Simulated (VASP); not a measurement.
## SiP7: relaxation of cell and atoms with PBE

Crystal: SiP7.

```xyz
8
Lattice="5.8668 0.0000 0.0000 0.0000 5.8668 0.0000 0.0000 0.0000 5.8668" Properties=species:S:1:pos:R:3 pbc="T T T"
Si    0.0000    0.0000    0.0000
P     1.4820    1.4820    1.4820
P     0.0000    2.9334    2.9334
P     2.9334    2.9334    0.0000
P     2.9334    0.0000    2.9334
P     4.3847    1.4820    4.3847
P     4.3847    4.3847    1.4820
P     1.4820    4.3847    4.3847
```

The cell was generated, and may not be a known phase.

```
Program                : VASP 6.6.1
Task                   : relaxation of cell and atoms
Functional             : PBE
Potentials or basis    : VASP PAW PBE potentials, release 64 (Si, P)
Cutoff                 : 500 eV
k mesh                 : 3 × 3 × 3
Occupations            : gaussian, width 0.2 eV
Spin                   : no spin polarisation
Dipole correction      : no
Further INCAR settings : ALGO = Normal; EDIFF = 1e-07; IBRION = 2; EDIFFG = -0.08; NSW = 36; ISIF = 3
```

```yaml
Relaxed_volume: 20.30 Å³/atom
Relaxed_cell: a = 5.456 Å, b = 5.456 Å, c = 5.456 Å, α = 90.00°, β = 90.00°, γ = 90.00°
Space_group_after_relaxing_to_0.1_Å: P-43m (No. 215)
Energy_gained_by_relaxing: 122.9 meV/atom
Ionic_steps: 6
Pressure_after_relaxing: 0.3 GPa
Largest_force_after_relaxing: 0.065 eV/Å
```

Forces on the atoms (eV/Å):
```
Si   0.000  0.000  0.000
P   -0.038 -0.038 -0.038
P    0.000  0.000  0.000
P    0.000  0.000  0.000
P    0.000  0.000  0.000
P    0.038 -0.038  0.038
P    0.038  0.038 -0.038
P   -0.038  0.038  0.038
```

Step by step:
```csv
step,energy change (eV),largest force (eV/Å),pressure (GPa),volume (Å³)
1,0.0000,0.0405,-7.11,201.93
2,-0.9045,0.2288,-1.74,170.91
3,-0.9464,0.2547,-0.26,164.37
4,-0.9473,0.2569,0.02,163.24
5,-0.9599,0.2258,0.07,163.03
6,-0.9834,0.0654,0.32,162.42
```

Final structure:
```cif
data_structure
_symmetry_space_group_name_H-M 'P 1'
_symmetry_Int_Tables_number 1
_cell_length_a 5.4560
_cell_length_b 5.4560
_cell_length_c 5.4560
_cell_angle_alpha 90.000
_cell_angle_beta 90.000
_cell_angle_gamma 90.000
_cell_volume 162.42
loop_
_atom_site_label
_atom_site_type_symbol
_atom_site_fract_x
_atom_site_fract_y
_atom_site_fract_z
_atom_site_occupancy
Si1 Si 0.00000 0.00000 0.00000 1
P1 P 0.24684 0.24684 0.24684 1
P2 P 0.00000 0.50000 0.50000 1
P3 P 0.50000 0.50000 0.00000 1
P4 P 0.50000 0.00000 0.50000 1
P5 P 0.75316 0.24684 0.75316 1
P6 P 0.75316 0.75316 0.24684 1
P7 P 0.24684 0.75316 0.75316 1
```

Levels at points of the mesh, in eV from the Fermi level:
```csv
k point,band 18,band 19,band 20,band 21,band 22,band 23
"(0.00, 0.00, 0.00)",-1.62,-1.62,-1.32,-1.32,-1.32,-0.45
```

It took 3 min on 1 thread of Intel Xeon 8481C, with other jobs on the host, peak memory 0.32 GiB.

Caveat: the volume moved by over 15 % at a fixed basis, so the end points are rough; the highest band isn't always empty, so the run may have too few bands; the relaxation stopped at a loose force limit of 0.08 eV/Å, so its end isn't a converged minimum.

Refining the calculation:

There is a warning in the output of the VASP run above:

```
Your highest band is occupied at some k-points! Unless you are
performing a calculation for an insulator or semiconductor, without
unoccupied bands, you have included TOO FEW BANDS!! Please increase
the parameter NBANDS in file INCAR to ensure that the highest band
is unoccupied at all k-points. It is always recommended to include
a few unoccupied bands to accelerate the convergence of
molecular-dynamics runs (even for insulators or semiconductors),
since the presence of unoccupied bands improves wavefunction
prediction and helps to suppress 'band-crossings'.
```

With 24 bands the highest one wasn't always empty. A run without an empty band can't tell whether further states should be occupied, and if they should, its results are off.

So the calculation was run again with this line in the INCAR, and nothing else changed:

```
NBANDS = 34
```

The warning no longer appears.

|  | first run | second run |
| --- | --- | --- |
| relaxed volume per atom (Å³) | 20.30 | 20.24 |
| relaxed length of the first cell vector (Å) | 5.456 | 5.450 |

Here the values hardly move, which could only be known by checking.

Both runs used VASP 6.6.1, the later one in a build with local bug fixes. The second took 94 s on one core of an Intel Xeon 6975P-C, on a shared host.

Command line:

```sh
cat potpaw_PBE.64/Si/POTCAR potpaw_PBE.64/P/POTCAR > POTCAR
mpirun -np 1 vasp_std > vasp.out
```
